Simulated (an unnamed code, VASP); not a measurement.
# MoSe2 in two plane-wave programs, part 2 of 2

Wanted: the spread between two codes on one cell, functional and k mesh. The cell is taken from a series of runs on this material, whose earlier steps may have relaxed, scaled, displaced or heated it; both programs get it as it stands.

VASP 6.6.1 and the unnamed code.

So far: Starting point; VASP: zone-centre phonons, PBEsol.

### 3. The unnamed code: zone-centre phonons, PBEsol

Level of this step: the unnamed code beside VASP: Kohn-Sham DFT, plane waves, PBEsol (unnamed code).

The unnamed code runs on its PAW soft_1 files.

The same cell, functional, mesh and smearing now go to the unnamed code, which takes its cutoff from its data sets.

Contents of input.yaml:

```yaml
crystal:
  lattice:
    - [3.2812242276, 0.0, 0.0]
    - [-1.6406121138, 2.8416235366, 0.0]
    - [0.0, 0.0, 29.9272]
  atoms:
    - { symbol: Mo, position: [0.0, 0.0, 0.3341441899] }
    - { symbol: Se, position: [0.3333333333, 0.6666666667, 0.3907818815] }
    - { symbol: Se, position: [0.6666666667, 0.3333333333, 0.2775064983] }
  periodic: [true, true, false]
kpoints:
  mp_grid: { grid: [15, 15, 1] }
hamiltonian:
  xc: pbesol
  pseudopotentials: { kind: paw, paw: { folder: soft_1 }, xc_functional: pbe }
scf:
  occupations: { method: methfessel_paxton, width: 0.2 }
output:
  eigenvalues: true
phonons:
  method: dfpt
```

Launch:

```console
> dft run input.yaml --threads 4 --pin off --max-ram 16384MiB --backend cpu --events-out ev --progress --plain --runs-dir out
```

Numbers of over 12 decimals in the logs are rounded to 6 here.

Log:

```text
Warning: crystal.symmetry: narrowed to the stabiliser of the run's FFT grids — unitary ops 12 → 6. A phonons.method: dfpt run fills in the rows of the dynamical matrix that it does not solve by its symmetry operations, which is exact only for operations that map its FFT grids onto themselves: filled in by any other, the frequencies could depend on the order in which like atoms are typed, or, by more than the grids' own error, on where the crystal sits among the grids' points. Excluded: 6 operations. The run can therefore solve more perturbations, solve them on more k-points, or both, and cost more. [rest of the remark cut]
Engine: dft, aarch64-unknown-linux-gnu
Pseudopotentials: kind: paw
Pseudopotential: Mo, paw, valence charge 14, recommended cutoff 420 eV (normal), soft_1/Mo.paw
Pseudopotential: Se, paw, valence charge 16, recommended cutoff 420 eV (normal), soft_1/Se.paw
Functional definition: PBEsol
  exchange = pbesol_x
  correlation = pbesol_c
Crystal: 3 atoms, lattice volume = 279.041 Å³
Basis set: ecut = 420 eV, 5549 PW (Γ), exchange–correlation on 48×48×432 points (8 copies of the dense FFT grid, shifted against one another)
Bands: 28, of which v1, the nominal top of the filled ones, is band 23 counted from 1 (22 counted from 0)
Symmetry: 12 space group operations
k-points: 64 of 225 (irreducible under 2 space group operations, time reversal used)
Non-local potential: Mo, projectors of the file, l = 0: 3, l = 1: 2, l = 2: 2, l = 3: 1
Non-local potential: Se, projectors of the file, l = 0: 2, l = 1: 2, l = 2: 3, l = 3: 1
PAW form: soft (Blöchl's): semilocal exchange-correlation on the pseudo side does not see the compensation charge
PAW frozen core: Mo, regenerated for the run's functional, and the local potential with it (the file was generated under x = pbe(κ = 0.804, μ = 0.219515), c = pbe(β = 0.066725))
PAW frozen core: Se, regenerated for the run's functional, and the local potential with it (the file was generated under x = pbe(κ = 0.804, μ = 0.219515), c = pbe(β = 0.066725))
PAW one-centre angular grid: Mo, 590 points (default); XC on 64 Gauss nodes
PAW one-centre angular grid: Se, 590 points (default); XC on 64 Gauss nodes
Initial density: superposition of atomic densities (neutral atoms: chi_scale 0, normalization atom)
Initial wavefunctions: pseudopotential atomic-orbital guess
Functional: x = pbesol(κ = 0.804, μ = 0.123457), c = pbesol(β = 0.046)
SCF iter   1: F=—  HF=-15748.413525 eV  |F-HF|=—  |Δ(HF+E_count)|=         —  Δρ=3.37e-2  dr2=4.96e0  ethr=3.10e-3  ⟨swp⟩=12.9  Hψ=11934  notcnv=0
preconditioner: auto → LDOS  [metal: Δε(μ)=0.043 eV  Ē_g=8.914 eV  σ=0.200 eV  W_gap=0.18  n_scr=18 (ndim 8)  ℏωp=9.4 eV  f_vac=0.755  D(μ)=1.64/eV (n_scr^D=8)  β→1.0]
SCF iter   2: F=—  HF=-15747.605431 eV  |F-HF|=—  |Δ(HF+E_count)|=   8.08e-1  S|Δr|=    0.00e0  Δρ=1.98e-2  dr2=1.21e0  ethr=3.10e-3  ⟨swp⟩=3.9  Hψ=4992  notcnv=0  defer=14
SCF iter   3: F=—  HF=-15747.330695 eV  |F-HF|=—  |Δ(HF+E_count)|=   2.75e-1  S|Δr|=    0.00e0  Δρ=4.22e-3  dr2=7.01e-2  ethr=2.63e-3  ⟨swp⟩=3.3  Hψ=4705  notcnv=0  defer=9
SCF iter   4: F=—  HF=-15747.313957 eV  |F-HF|=—  |Δ(HF+E_count)|=   1.67e-2  S|Δr|=    0.00e0  Δρ=6.44e-4  dr2=8.04e-4  ethr=1.52e-4  ⟨swp⟩=3.3  Hψ=3604  notcnv=0  defer=3
SCF iter   5: F=—  HF=-15747.313947 eV  |F-HF|=—  |Δ(HF+E_count)|=   9.59e-6  S|Δr|=    0.00e0  Δρ=1.87e-4  dr2=1.43e-4  ethr=1.75e-6  ⟨swp⟩=3.7  Hψ=3915  notcnv=0  defer=3
SCF iter   6: F=—  HF=-15747.313931 eV  |F-HF|=—  |Δ(HF+E_count)|=   1.67e-5  S|Δr|=    0.00e0  Δρ=3.24e-5  dr2=4.25e-6  ethr=3.10e-7  ⟨swp⟩=3.0  Hψ=2962  notcnv=0  defer=3
SCF iter   7: F=—  HF=-15747.313924 eV  |F-HF|=—  |Δ(HF+E_count)|=   6.54e-6  S|Δr|=    0.00e0  Δρ=1.03e-5  dr2=3.02e-7  ethr=9.24e-9  ⟨swp⟩=4.0  Hψ=3987  notcnv=0  defer=3
SCF iter   8: F=—  HF=-15747.313924 eV  |F-HF|=—  |Δ(HF+E_count)|=   1.65e-7  S|Δr|=    0.00e0  Δρ=2.19e-6  dr2=2.33e-8  ethr=6.57e-10  ⟨swp⟩=3.3  Hψ=3444  notcnv=0  defer=3
SCF iter   9: F=—  HF=-15747.313924 eV  |F-HF|=—  |Δ(HF+E_count)|=   1.41e-8  S|Δr|=    0.00e0  Δρ=3.46e-7  dr2=3.24e-10  ethr=5.07e-11  ⟨swp⟩=3.4  Hψ=3291  notcnv=0  defer=3
SCF iter  10: F=-15747.313924 eV  HF=-15747.313924 eV  |F-HF|=1.53e-10  |Δ(HF+E_count)|=   1.97e-9  S|Δr|=    0.00e0  Δρ=4.41e-8  dr2=7.04e-12  ethr=1.00e-12  ⟨swp⟩=14.9  Hψ=16654  notcnv=0
SCF 1 converged in 10 iterations: F = -15747.313924 eV  dr2 = 7.04e-12
  greatest PAW one-centre occupation: 1.000 electrons in one spin orbital (limit 2), on the Se atom at site 2 (counted from 0), in its partial waves of l = 2
DFPT response loops at Γ: preconditioner auto → none (partly filled bands, converged f_vac=0.762); β = 0.50; Broyden in place of MSR1
SCF converged after 10 iterations
Stability not checked: this state was not tested for a lower state beside it, because cold or Methfessel-Paxton smearing, or corrected tetrahedra, fill the levels in a way that the test cannot read (fill_not_monotonic; see scf.lower_state_search)
Free energy (F): -15747.313924 eV
Harris-Foulkes:  -15747.313924 eV  (|F-HF|=1.53e-10)
Internal energy: -15747.314082 eV  (E = F + TS)
E sigma→0 (E₀):  -15747.313964 eV
Entropy (-TS):   0.000158 eV (0.053 meV/atom)
Fermi energy:    -4.570969 eV
--- Per-component energies (eV) ---
  E_band       = -1616.869514
  E_kinetic    = 643.296163
  E_local      = -124253.814090  (includes V_loc(G=0)·N_el)
  E_nonlocal   = -554.241547
  E_hartree    = 61743.528455
  E_xc         = -343.963288
  E_vxc        = -399.340421  (∫ρ·V_xc dr)
  E_paw        = -7327.261060  (= ΣΔE_a)
  E_vpaw       = -539.825377  (= ΣTr[D̂ρ^β])
  E_aug_tail   = -0.000718  (compensation charges beyond the density's cutoff)
  E_ewald      = 54342.915798
  E_core_change = 2.226204  (= ΣΔE_core)
  E_smearing   = 0.000158  (= −TS)
  E_closure    = -0.000000  (closes the sum)
  Σ components = -15747.313924   (vs F -15747.313924, Δ=0.00e0)
--- Band table (eV; the first three rows and the last of 64) ---
  k-point 0: bands = [... 19 lower, -7.5967, -5.8207, -5.4452, -5.4452, -4.1564, -4.1564, -1.2870, -1.2870, ... 1 higher]
  k-point 1: bands = [... 19 lower, -7.2384, -5.9083, -5.6434, -5.6171, -4.2472, -4.0176, -1.6541 (-1.6541°), -1.3468, ... 1 higher]
  k-point 2: bands = [... 19 lower, -7.0508, -6.5348, -5.9346, -5.7546, -4.3172, -3.7956, -2.2941, -1.4630, ... 1 higher]
  k-point 63: bands = [... 19 lower, -8.6022, -8.2808, -7.4201, -4.9277, -4.4652, -3.1723, -2.7795, -1.0422, ... 1 higher]
  ° read free of the cell's end (the report's vacuum.weakly_bound_levels)
--- Phonons (Γ-DFPT): 6 representative perturbations + reference, on 64 of 225 k-points (Σ response iterations 36) ---
  ASR residual: 9.089e-5 → 0.000e0 eV/Å²; symmetrization residual: 1.334e-5 eV/Å²
  The last average, over the group as it would stand without the narrowing to the FFT grids, took up to 2.089e-6 eV/Å² of the zone centre's force constants
  ASR residual per site (eV/Å²): 9.09e-5 2.50e-5 2.88e-5
  Γ frequencies (cm⁻¹): 0.00 0.00 0.00 154.06 154.06 187.41 187.41 220.42 297.73
  non-analytic LO–TO correction: not included (Born effective charges unavailable; polar crystals: no LO–TO splitting at Γ)
```

It took 2.4 min on 4 threads of Arm Neoverse V1, shared host; peak memory 1.8 GiB.

In the SCF lines HF is the Harris–Foulkes energy and dr2 the Hartree energy of the density residual, in eV; the loop may stop once dr2 is under the threshold and the program's other checks hold. Hψ counts applications of the Hamiltonian.

### 4. Comparison

Known differences besides the potentials themselves: the unnamed code cuts the interaction across the vacuum, VASP repeats the sheet with a dipole correction (LDIPOL); the data sets hold 46 valence electrons in the unnamed code (on its PAW soft_1 files) and 26 in VASP; the cutoff is 420 eV in the unnamed code and 500 eV in VASP; the unnamed code makes its cores anew for this functional, VASP keeps those of its PBE data sets. Total energies have different zeros and are not compared.

Compared:

```
                              quantity  unnamed   VASP  difference
frequency 1 of the sorted lists (cm⁻¹)     0.0  -158.3      +158.3
```

That frequency is where the two lists differ most. Here are all the zone-centre modes by rising frequency (cm⁻¹; imaginary ones negative). Three are rigid translations and should lie at zero:

```
program                                                         modes
 unnamed      0.0, 0.0, 0.0, 154.1, 154.1, 187.4, 187.4, 220.4, 297.7
   VASP  -158.3, -0.1, -0.1, 154.3, 154.3, 188.0, 188.0, 221.3, 394.6
```

Not compared: the zone-centre modes one by one (VASP has an acoustic mode far from zero). Where the cell holds vacuum, a pressure given here is an average over it and none of the material.

### 5. Summary of results

```json
{
  "difference in frequency 1 of the sorted lists (zone-centre phonons, PBEsol)": "158 cm⁻¹"
}
```

What this shows: The difference in frequency 1 of the sorted lists is 158 cm⁻¹ (zone-centre phonons, PBEsol). The data sets hold unlike numbers of valence electrons (46 in the unnamed code and 26 in VASP), so part of the differences may come from the potentials. What causes the difference of the zone-centre phonons, PBEsol pair stays open here. Such differences can come from data sets, numerical settings and the points named under the comparisons, not from the functional's error against experiment.

### Rerun: the dipole correction in a response run

The run discussed here is from an earlier part, so its input isn't shown above.

The input of VASP's phonon run of MoSe2 at PBEsol combines linear response (IBRION = 8) with the dipole correction (LDIPOL). VASP doesn't warn of that, but in this version the combination can spoil the modes that move atoms along the normal. The modes show it: a free slab can be moved in any direction at no cost, so three of them must be zero, yet only two lie within 10 cm⁻¹ of zero.

The rerun leaves the dipole correction out. Changes to INCAR:

```diff
-LDIPOL = .TRUE.
-IDIPOL = 3
-DIPOL = 0.5 0.5 0.334
-LVHAR = .TRUE.
-KPAR = 2
+KPAR = 4
```

KPAR shares the k points among the ranks. The runs of the test:

| run | LDIPOL |
| --- | --- |
| first run | on |
| rerun | off |
| finite displacements | on |

The modes in cm⁻¹, with imaginary ones negative and each column sorted, so that a row need not be the same vibration throughout:

| no. | first run | rerun | finite displacements | unnamed code, unchanged |
| --- | --- | --- | --- | --- |
| 1 | -158.3 | -0.1 | -0.2 | 0.0 |
| 2 | -0.1 | -0.1 | -0.2 | 0.0 |
| 3 | -0.1 | -0.1 | 0.0 | 0.0 |
| 4 | 154.3 | 154.3 | 154.2 | 154.1 |
| 5 | 154.3 | 154.3 | 154.2 | 154.1 |
| 6 | 188.0 | 188.0 | 188.0 | 187.4 |
| 7 | 188.0 | 188.0 | 188.0 | 187.4 |
| 8 | 221.3 | 221.1 | 221.1 | 220.4 |
| 9 | 394.6 | 298.8 | 298.9 | 297.7 |

Finite displacements (IBRION = 6) are an independent check, and do work with the dipole correction. Row by row, the rerun and that check differ by at most 0.2 cm⁻¹. The first run was on 2 MPI ranks of Intel Xeon Platinum 8488C (Sapphire Rapids), shared host. The new runs used another build of VASP 6.6.1, on 4 MPI ranks of AMD EPYC (Zen 3) in a virtual machine, shared host.

Row by row, the first run and the rerun differ most at no. 1 (-158.3 against -0.1 cm⁻¹) and no. 9 (394.6 against 298.8 cm⁻¹). Row by row, the rerun and the unnamed code differ by at most 1.1 cm⁻¹. The new values replace the first ones. The other numbers above are still those of the first settings.

[Lines on the potential files, build, host, timing and source positions are cut from VASP's logs without a mark.]

[Logs are printed without paths, hosts, clocks, repeated set-up lines and the standing remarks that a program may print on its own settings, such as how far it seeks lower states.]

[Hosts, paths, dates, database ids (printed as entryN), source tags and the programs' standing remarks are cut or masked in the printed files.]

[VASP runs that did not converge can be left out without a line of their own.]
